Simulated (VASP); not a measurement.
# GaAs: GW quasiparticle gap, part 2 of 3

Wanted: how far GW moves the Kohn-Sham levels of GaAs. The cell is of the zinc-blende type, one of the forms listed for this formula. The start is a cell from a database of measured crystal structures.

VASP 6.6.1, plane waves and PAW; the level of theory is named at each step.

So far, gap on the k-mesh (eV): step 3 (empty bands, k-mesh 4×4×4) 0.497.

### Step 4. G0W0, k-mesh 4×4×4

This step: G0W0 on PBE; plane waves and PAW (Ga_d_GW, As_GW) (VASP 6.6.1).

One pass of GW corrects the levels to first order, with G and W from the starting orbitals.

Contents of INCAR:

```
SYSTEM = GaAs
PREC = Accurate
ENCUT = 430
ISMEAR = 0
SIGMA = 0.01
LREAL = .FALSE.
GGA = PE
NBANDS = 104
ALGO = EVGW0
NELMGW = 1
ENCUTGW = 100
NOMEGA = 48
PRECFOCK = Fast
NBANDSGW = 24
LWAVE = .FALSE.
LCHARG = .FALSE.
```

Contents of POSCAR:

```
GaAs
1.0
    0.0000000000      2.8268500000      2.8268500000
    2.8268500000      0.0000000000      2.8268500000
    2.8268500000      2.8268500000      0.0000000000
Ga As
1 1
Direct
    0.0000000000      0.0000000000      0.0000000000
    0.2500000000      0.2500000000      0.2500000000
```

Contents of KPOINTS:

```
Automatic mesh
0
Gamma
4 4 4
0 0 0
```

Potentials, in the order of the species: Ga_d_GW and As_GW (PBE family, release 64).

Started as:

```bash
mpirun -np 8 vasp_std
```

Log:

```text
[banner, memory and clock lines left out]
running    8 mpi-ranks, on    1 nodes
 distrk:  each k-point on    8 cores,    1 groups
 distr:  one band on    1 cores,    8 groups

 POSCAR found type information on POSCAR GaAs
 POSCAR found :  2 types and       2 ions
 [... a notice as in an earlier step ...]

|                                                                             |
|           W    W    AA    RRRRR   N    N  II  N    N   GGGG   !!!           |
|           W    W   A  A   R    R  NN   N  II  NN   N  G    G  !!!           |
|           W    W  A    A  R    R  N N  N  II  N N  N  G       !!!           |
|           W WW W  AAAAAA  RRRRR   N  N N  II  N  N N  G  GGG   !            |
|           WW  WW  A    A  R   R   N   NN  II  N   NN  G    G                |
|           W    W  A    A  R    R  N    N  II  N    N   GGGG   !!!           |
|                                                                             |
|     The default for ENCUTGWSOFT is different in this version of VASP.       |
|     please manually set ENCUTGWSOFT =100 in the INCAR file.                 |
|                                                                             |

 LDA part: xc-table for (Slater+PW92), standard interpolation
 found WAVECAR, reading the header
 POSCAR, INCAR and KPOINTS ok, starting setup
 FFT: planning ... GRIDC
 FFT: planning ... GRID_SOFT
 FFT: planning ... GRID
 reading WAVECAR
 the WAVECAR file was read successfully
 initial charge from wavefunction
 available memory per node:     60.78 GB, setting MAXMEM to     62243

 The Fermi energy was updated, please check that it is located mid-gap
 values below the HOMO (VB) or above the LUMO (CB) will cause erroneous energies
 E-fermi :   4.1457

 calculate exact exchange contribution
 the WAVEDER file was read successfully
|                                                                             |
|           W    W    AA    RRRRR   N    N  II  N    N   GGGG   !!!           |
|           W    W   A  A   R    R  NN   N  II  NN   N  G    G  !!!           |
|           W    W  A    A  R    R  N N  N  II  N N  N  G       !!!           |
|           W WW W  AAAAAA  RRRRR   N  N N  II  N  N N  G  GGG   !            |
|           WW  WW  A    A  R   R   N   NN  II  N   NN  G    G                |
|           W    W  A    A  R    R  N    N  II  N    N   GGGG   !!!           |
|                                                                             |
|     Automatic setting of frequency mesh for GW failed. Frequency mesh       |
|     properly not suitable for determining QP energies. Consider             |
|     increasing number of kpoints.                                           |
|                                                                             |

energies w=
    0.000    0.000    0.278    0.000    0.554    0.000    0.828    0.000
    1.099    0.000    1.366    0.000    1.628    0.000    1.886    0.000
    2.138    0.000    2.387    0.000    2.630    0.000    2.869    0.000
    3.106    0.000    3.339    0.000    3.571    0.000    3.801    0.000
    4.032    0.000    4.263    0.000    4.496    0.000    4.732    0.000
    4.973    0.000    5.219    0.000    5.473    0.000    5.736    0.000
    6.009    0.000    6.296    0.000    6.599    0.000    6.921    0.000
    7.266    0.000    7.639    0.000    8.044    0.000    8.490    0.000
    8.984    0.000    9.538    0.000   10.167    0.000   10.888    0.000
   11.727    0.000   12.721    0.000   13.917    0.000   15.390    0.000
   17.250    0.000   19.672    0.000   22.959    0.000   27.665    0.000
   34.950    0.000   47.683    0.000   75.485    0.000  182.891    0.000
 responsefunction array rank=     120
 LDA part: xc-table for (Slater+PW92), standard interpolation

 min. memory requirement per mpi rank     93.0 MB, per node    744.2 MB

 allocating   6 responsefunctions rank=   120
 shmem allocating  48 responsefunctions rank=   120
 response function shared by NCSHMEM nodes    1
 Doing            6  frequencies on each core in blocks of           48
NQ=   1    0.0000    0.0000    0.0000,
|.........|.........|.........|.........|.........|.........|.........|.........
 performed        149000 updates of chi_q(r,r)
[... 26 lines left out ...]
|.........|.........|.........|.........|.........|.........|.........|.........
 performed       2231000 updates of chi_q(r,r)
 total number of BLAS operations        195.19 Gflops
 resolving degeneracies of screened two electron integrals

 calculate QP shifts <psi_nk| G(iteration)W_0 |psi_nk>: iteration 1
 entering main loop
```

Run time: 14 s. Hardware: 8 MPI ranks of Intel Xeon 6975P-C (Granite Rapids), shared host; peak memory 1.2 GiB.

Parts of OUTCAR (step 4):

```text
The static configuration has the point symmetry T_d .

 Found      8 irreducible k-points:

   k-points           NKPTS =      8   k-points in BZ     NKDIM =     64   number of bands    NBANDS=    104

   NELECT =      18.0000    total number of electrons

 E-fermi :   4.1457

 QP shifts <psi_nk| G(iteration)W_0 |psi_nk>: iteration 1
 for sc-GW calculations column KS-energies equals QP-energies in previous step
 and V_xc(KS)=  KS-energies - (<T + V_ion + V_H > + <T+V_H+V_ion>^1  + <V_x>^1)
 k-point   1 :       0.0000    0.0000    0.0000
  band No.  KS-energies  QP-energies   sigma(KS)   V_xc(KS)     V^pw_x(r,r')   Z            occupation Imag(sigma)
    ...
      6      -8.8339      -9.1848     -11.6871     -11.1350     -18.1005       0.6355       2.0000       0.9673
      7       3.8972       3.5258     -12.3422     -11.8512     -13.6842       0.7565       2.0000       0.1111
      8       3.8972       3.5258     -12.3422     -11.8512     -13.6842       0.7565       2.0000       0.1111
      9       3.8972       3.5258     -12.3422     -11.8512     -13.6842       0.7565       2.0000       0.1111
     10       4.3942       4.9258     -10.7936     -11.4866      -7.0861       0.7670       0.0000      -0.0352
     11       7.5878       7.6664      -9.9007     -10.0040      -5.5654       0.7604       0.0000      -0.0736
     12       7.5878       7.6664      -9.9007     -10.0040      -5.5654       0.7604       0.0000      -0.0736
     13       7.5878       7.6664      -9.9007     -10.0040      -5.5654       0.7604       0.0000      -0.0736
    ...

 k-point   2 :       0.2500    0.0000    0.0000
  band No.  KS-energies  QP-energies   sigma(KS)   V_xc(KS)     V^pw_x(r,r')   Z            occupation Imag(sigma)
    ...
      6      -8.1410      -8.5366     -12.1069     -11.5058     -18.3158       0.6582       2.0000       0.9249
      7      -0.2572      -0.6653     -11.6757     -11.1164     -14.0814       0.7296       2.0000       0.1870
      8       3.2132       2.8031     -12.0627     -11.5196     -13.5135       0.7552       2.0000       0.1132
      9       3.2132       2.8031     -12.0627     -11.5196     -13.5135       0.7552       2.0000       0.1132
     10       5.3208       5.5957     -10.1718     -10.5311      -6.3136       0.7651       0.0000      -0.0485
     11       8.4566       8.5496      -9.9735     -10.0968      -5.4391       0.7545       0.0000      -0.0910
     12       8.4566       8.5496      -9.9735     -10.0968      -5.4391       0.7545       0.0000      -0.0910
     13       9.8399      10.0403     -10.1448     -10.4122      -5.3607       0.7494       0.0000      -0.1322
    ...

 k-point   3 :       0.5000    0.0000    0.0000
  band No.  KS-energies  QP-energies   sigma(KS)   V_xc(KS)     V^pw_x(r,r')   Z            occupation Imag(sigma)
    ...
      6      -7.0641      -7.4703     -12.7252     -12.1256     -18.5917       0.6774       2.0000       0.8140
      7      -2.7656      -3.2655     -11.1217     -10.4103     -14.6953       0.7026       2.0000       0.3561
      8       2.7475       2.3096     -11.9722     -11.3890     -13.5913       0.7510       2.0000       0.1195
      9       2.7475       2.3096     -11.9722     -11.3890     -13.5913       0.7510       2.0000       0.1195
     10       4.8709       5.1071     -10.0819     -10.3890      -6.3200       0.7693       0.0000      -0.0479
     11       8.4956       8.5219      -9.6161      -9.6507      -5.0744       0.7599       0.0000      -0.0989
     12       8.4956       8.5219      -9.6161      -9.6507      -5.0744       0.7599       0.0000      -0.0989
     13      11.6335      11.4109      -7.8879      -7.5936      -2.5908       0.7565       0.0000      -0.2464
    ...

[... 7 parts as in an earlier step ...]

[... 5 further parts left out ...]
```

This step gave:

```
quasiparticle gap on the mesh                 : 1.4 eV
smallest direct quasiparticle gap on the mesh : 1.4 eV
gap of the starting orbitals on the mesh      : 0.4970 eV
```

GW takes the gap from 0.497 to 1.400 eV. Spin-orbit coupling is left out. The value holds for 104 bands, ENCUTGW = 100 eV and this mesh, and isn't shown to be converged in them. VASP warns that the automatic setting of its frequency mesh failed and advises more k points, so the value is in doubt.

### Step 5. Ground state, k-mesh 6×6×6

This step: PBE; plane waves and PAW (Ga_d_GW, As_GW) (VASP 6.6.1).

The orbitals come from a self-consistent PBE run. A small SIGMA keeps every occupation at zero or full.

Contents of INCAR:

```
SYSTEM = GaAs
PREC = Accurate
ENCUT = 430
EDIFF = 1E-08
NELM = 100
ISMEAR = 0
SIGMA = 0.01
LREAL = .FALSE.
ALGO = Normal
GGA = PE
NBANDS = 15
LORBIT = 11
LWAVE = .TRUE.
LCHARG = .FALSE.
KPAR = 8
```

POSCAR is that of step 4.

Contents of KPOINTS:

```
Automatic mesh
0
Gamma
6 6 6
0 0 0
```

Started as:

```bash
mpirun -np 8 vasp_std
```

Log:

```text
[banner, memory and clock lines left out]
running    8 mpi-ranks, on    1 nodes
[...]
[... a notice as in an earlier step ...]

 LDA part: xc-table for (Slater+PW92), standard interpolation
 POSCAR, INCAR and KPOINTS ok, starting setup
[...]
entering main loop
       N       E                     dE             d eps       ncg     rms          rms(c)
DAV:   1     0.115402398356E+03    0.11540E+03   -0.93383E+03   512   0.132E+03
DAV:   2    -0.224592262216E+01   -0.11765E+03   -0.11391E+03   543   0.295E+02
DAV:   3    -0.818092337480E+01   -0.59350E+01   -0.59026E+01   627   0.649E+01
DAV:   4    -0.838792058018E+01   -0.20700E+00   -0.20695E+00   655   0.143E+01
[...]
DAV:  13    -0.821581415635E+01    0.83519E-07   -0.93505E-08   630   0.335E-03    0.116E-04
DAV:  14    -0.821581417370E+01   -0.17343E-07   -0.55965E-09   464   0.555E-04    0.436E-05
DAV:  15    -0.821581417529E+01   -0.15939E-08   -0.77667E-10   422   0.333E-04
   1 F= -.82158142E+01 E0= -.82158142E+01  d E =-.338852E-15
 writing wavefunctions
```

Run time: 2.6 s. Hardware: 8 MPI ranks; peak memory 1.2 GiB.

Parts of OUTCAR (step 5):

```text
  Total        0.9436580      0.9436580      0.9436580     -0.0000000      0.0000000     -0.0000000
  in kB       33.4646979     33.4646979     33.4646979     -0.0000000      0.0000000     -0.0000000
  external PRESSURE =      33.4646979 kB  Pullay stress =       0.0000000 kB

 POSITION                                       TOTAL-FORCE (eV/Angst)
 -----------------------------------------------------------------------------------
      0.00000      0.00000      0.00000         0.000000      0.000000      0.000000
      1.41342      1.41342      1.41342        -0.000000     -0.000000     -0.000000
 -----------------------------------------------------------------------------------
    total drift:                                0.000015      0.000015      0.000015

  FREE ENERGIE OF THE ION-ELECTRON SYSTEM (eV)
  ---------------------------------------------------
  free  energy   TOTEN  =        -8.2158141753 eV

  energy  without entropy=       -8.2158141753  energy(sigma->0) =       -8.21581418

[... 1 part as in an earlier step ...]

[... 2 further parts left out ...]
[key lines of the parts left out:]
E-fermi :   3.9075
```

The cell has a gap of 0.506 eV on this mesh and a pressure of +3.3 GPa, which holds the misfit of the given cell and coordinates with this functional, and any error of cutoff, mesh and data sets. Spin-orbit coupling is left out, which can shift or reorder these edges.

### Step 6. Empty bands, k-mesh 6×6×6

The empty bands are made again, for the run that follows.

Contents of INCAR:

```
SYSTEM = GaAs
PREC = Accurate
ENCUT = 430
ISMEAR = 0
SIGMA = 0.01
LREAL = .FALSE.
GGA = PE
NBANDS = 104
ALGO = Exact
NELM = 1
LWAVE = .TRUE.
LCHARG = .FALSE.
LOPTICS = .TRUE.
NEDOS = 1000
CSHIFT = 0.1
```

POSCAR is that of step 5.

KPOINTS is that of step 5.

Started as:

```bash
mpirun -np 8 vasp_std
```

Log:

```text
[... set-up lines as in an earlier step ...]
 entering main loop
       N       E                     dE             d eps       ncg     rms          rms(c)
DIA:   1    -0.821581417889E+01   -0.82158E+01    0.00000E+00     0   0.000E+00
   1 F= -.82158142E+01 E0= -.82158142E+01  d E =-.650864E-52
 writing wavefunctions
 optical routines
 imaginary and real dielectric function
 recalculating local potential from charge density
 direction            1
 direction            2
 direction            3
```

It took 6.4 s on 8 MPI ranks; peak memory 1.3 GiB.

OUTCAR, selected parts (step 6):

```text
  Total        0.9427225      0.9427225      0.9427225      0.0000000      0.0000000     -0.0000000
  in kB       33.4315246     33.4315246     33.4315246      0.0000000      0.0000000     -0.0000000
  external PRESSURE =      33.4315246 kB  Pullay stress =       0.0000000 kB

 POSITION                                       TOTAL-FORCE (eV/Angst)
 -----------------------------------------------------------------------------------
      0.00000      0.00000      0.00000        -0.000000     -0.000000     -0.000000
      1.41342      1.41342      1.41342         0.000000      0.000000      0.000000
 -----------------------------------------------------------------------------------
    total drift:                                0.000015      0.000015      0.000015

  FREE ENERGIE OF THE ION-ELECTRON SYSTEM (eV)
  ---------------------------------------------------
  free  energy   TOTEN  =        -8.2158141789 eV

  energy  without entropy=       -8.2158141789  energy(sigma->0) =       -8.21581418

[... 1 part as in an earlier step ...]

[... 2 further parts left out ...]
[key lines of the parts left out:]
E-fermi :   3.9615
```

### Step 7. G0W0, k-mesh 6×6×6

This step: G0W0 on PBE; plane waves and PAW (Ga_d_GW, As_GW) (VASP 6.6.1).

The mesh goes to 6×6×6.

Contents of INCAR:

```
SYSTEM = GaAs
PREC = Accurate
ENCUT = 430
ISMEAR = 0
SIGMA = 0.01
LREAL = .FALSE.
GGA = PE
NBANDS = 104
ALGO = EVGW0
NELMGW = 1
ENCUTGW = 100
NOMEGA = 48
PRECFOCK = Fast
NBANDSGW = 24
LWAVE = .FALSE.
LCHARG = .FALSE.
```

POSCAR is that of step 6.

KPOINTS is that of step 6.

Started as:

```bash
mpirun -np 8 vasp_std
```

Log:

```text
[banner, memory and clock lines left out]
running    8 mpi-ranks, on    1 nodes
[...]
[... a notice as in an earlier step ...]

 [... a notice as in an earlier step ...]

 LDA part: xc-table for (Slater+PW92), standard interpolation
 found WAVECAR, reading the header
 POSCAR, INCAR and KPOINTS ok, starting setup
[...]
reading WAVECAR
 the WAVECAR file was read successfully
 initial charge from wavefunction
 available memory per node:     61.37 GB, setting MAXMEM to     62837

 The Fermi energy was updated, please check that it is located mid-gap
 values below the HOMO (VB) or above the LUMO (CB) will cause erroneous energies
 E-fermi :   4.1093

 calculate exact exchange contribution
 the WAVEDER file was read successfully
 [... a notice as in an earlier step ...]

energies w=
    0.000    0.000    0.251    0.000    0.501    0.000    0.749    0.000
    0.994    0.000    1.235    0.000    1.473    0.000    1.706    0.000
    1.934    0.000    2.159    0.000    2.379    0.000    2.596    0.000
[...]
total number of BLAS operations        873.48 Gflops
NQ=  12   -0.3333    0.3333    0.0000,
|.........|.........|.........|.........|.........|.........|.........|.........
[... 9 lines left out ...]
 total number of BLAS operations       1127.35 Gflops
NQ=  15   -0.3333    0.3333    0.1667,
|.........|.........|.........|.........|.........|.........|.........|.........
 performed      14509000 updates of chi_q(r,r)
 total number of BLAS operations       1238.79 Gflops
NQ=  16   -0.3333    0.5000    0.1667,
|.........|.........|.........|.........|.........|.........|.........|.........
 performed      15572000 updates of chi_q(r,r)
 total number of BLAS operations       1330.79 Gflops
 resolving degeneracies of screened two electron integrals

 calculate QP shifts <psi_nk| G(iteration)W_0 |psi_nk>: iteration 1
 entering main loop
```

Run time: 79 s. Hardware: 8 MPI ranks; peak memory 1.9 GiB; 9.7 min of CPU time.

OUTCAR, selected parts (step 7):

```text
 QP shifts <psi_nk| G(iteration)W_0 |psi_nk>: iteration 1
 for sc-GW calculations column KS-energies equals QP-energies in previous step
 and V_xc(KS)=  KS-energies - (<T + V_ion + V_H > + <T+V_H+V_ion>^1  + <V_x>^1)
 k-point   1 :       0.0000    0.0000    0.0000
  band No.  KS-energies  QP-energies   sigma(KS)   V_xc(KS)     V^pw_x(r,r')   Z            occupation Imag(sigma)
    ...
      6      -8.8725      -9.1926     -11.6465     -11.1370     -18.1143       0.6281       2.0000       0.9590
      7       3.8563       3.4819     -12.3390     -11.8420     -13.3788       0.7533       2.0000       0.0989
      8       3.8563       3.4819     -12.3390     -11.8420     -13.3788       0.7533       2.0000       0.0989
      9       3.8563       3.4819     -12.3390     -11.8420     -13.3788       0.7533       2.0000       0.0989
     10       4.3623       4.8868     -10.8023     -11.4873      -7.5098       0.7657       0.0000      -0.0164
     11       7.5756       7.6778      -9.8742     -10.0096      -5.6704       0.7550       0.0000      -0.0599
     12       7.5756       7.6778      -9.8742     -10.0096      -5.6704       0.7550       0.0000      -0.0599
     13       7.5756       7.6778      -9.8742     -10.0096      -5.6704       0.7550       0.0000      -0.0599
    ...

[... 1 part as in an earlier step ...]

[... 2 further parts left out ...]
[key lines of the parts left out:]
E-fermi :   4.1093
```

The gap is now 1.405 eV, +5 meV against the GW run before. Spin-orbit coupling is left out. VASP warns that the automatic setting of its frequency mesh failed and advises more k points, so the value is in doubt.

### Following up the warning on the frequency grid

The log of the run of step 7 flags a fault:

```text
|     Automatic setting of frequency mesh for GW failed. Frequency mesh       |
|     properly not suitable for determining QP energies. Consider             |
|     increasing number of kpoints.                                           |
```

NOMEGA = 48 has to cover frequencies up to 165 eV, and near 10 eV its points are 0.76 eV apart. Its first step, 0.25 eV, is too large beside a starting gap of 0.51 eV. The warning suggests more k points, but the grid itself can be refined on the same mesh. Unless CSHIFT is set, fewer frequencies also mean a wider broadening of the response, and a wide broadening shifts the quasiparticle levels.

The cure is more frequencies, with the end of the grid's dense part (OMEGAMAX) set by hand. CSHIFT is fixed as well, or the broadening would change with every grid. After a fresh ground state and empty bands, the GW step runs with these changes:

```diff
-NOMEGA = 48
+NOMEGA = 384
+MAXMEM = 1400
+OMEGAMAX = 30
+CSHIFT = 0.2
```

MAXMEM only caps each rank's memory. Started by `mpirun -np 8 vasp_std`, it gives these band edges in OUTCAR:

```text
 k-point   1 :       0.0000    0.0000    0.0000
  band No.  KS-energies  QP-energies   sigma(KS)   V_xc(KS)     V^pw_x(r,r')   Z            occupation Imag(sigma)
    ...
      9       3.8563       3.5090     -12.3035     -11.8420     -13.3788       0.7525       2.0000       0.0282
     10       4.3623       4.8934     -10.7899     -11.4873      -7.5098       0.7615       0.0000      -0.0471
```

One finer run alone wouldn't show convergence, so it is part of a series:

| run | NOMEGA | OMEGAMAX (eV) | CSHIFT (eV) | spacing near 10 eV (eV) | grid warning | gap (eV) | wall time |
| --- | --- | --- | --- | --- | --- | --- | --- |
| first run | 48 | default | default | 0.76 | yes | 1.405 | 79 s |
| the same again | 48 | default | default | 0.76 | yes | 1.405 | 7.1 min |
| test | 192 | 30 | 0.4 | 0.19 | no | 1.425 | 5.3 min |
| test | 192 | 30 | 0.2 | 0.19 | no | 1.386 | 5.2 min |
| rerun | 384 | 30 | 0.2 | 0.14 | no | 1.384 | 6.1 min |
| test | 384 | 30 | 0.1 | 0.14 | no | 1.367 | 5.4 min |

Doubling the grid from 192 to 384 points moves the gap by 2 meV, and the warning is gone. Halving the broadening from 0.4 to 0.2 eV moves it by 38 meV, and halving it again by 18 meV. So the frequency integration is now good to about 0.04 eV. Differences are taken before rounding. The first run was on 8 MPI ranks of Intel Xeon 6975P-C (Granite Rapids), shared host. The new runs used another build of VASP 6.6.1, on 8 MPI ranks of AMD EPYC (Zen 4) in a virtual machine, shared host.

Each of these GW runs was repeated in this way:

| run | first gap (eV) | rerun (eV) | change (eV) | NOMEGA | last doubling (eV) | wall time, on various hosts |
| --- | --- | --- | --- | --- | --- | --- |
| G0W0 on PBE, 4×4×4 mesh (step 4) | 1.400 | 1.381 | -0.019 | 48 → 384 | -0.004 | 14 s (8 ranks) → 33 s (8 ranks) |
| G0W0 on PBE, 6×6×6 mesh (step 7) | 1.405 | 1.384 | -0.021 | 48 → 384 | -0.002 | 79 s (8 ranks) → 6.1 min (8 ranks) |

The largest change is 0.021 eV, so the coarse grid happened to matter little for the gaps themselves, which only the reruns could show. Differences between these gaps change by up to 0.001 eV. Convergence in the bands, the response cutoff and the k mesh is a separate matter, which this test doesn't settle.

(Part 2 of 3 ends here.)

[Lines on the potential files, build, host, timing and source positions are cut from VASP's logs without a mark.]

[Logs are printed without paths, hosts, clocks, repeated set-up lines and the standing remarks that a program may print on its own settings, such as how far it seeks lower states.]

[Hosts, paths, dates, database ids (printed as entryN), source tags and the programs' standing remarks are cut or masked in the printed files.]

[Pressures printed for these runs are not shown converged in the cutoff: they can be off by several GPa and have the wrong sign.]

[In band tables of VASP the shares of atoms and orbitals are scaled to a sum of 1 inside the atoms' spheres.]
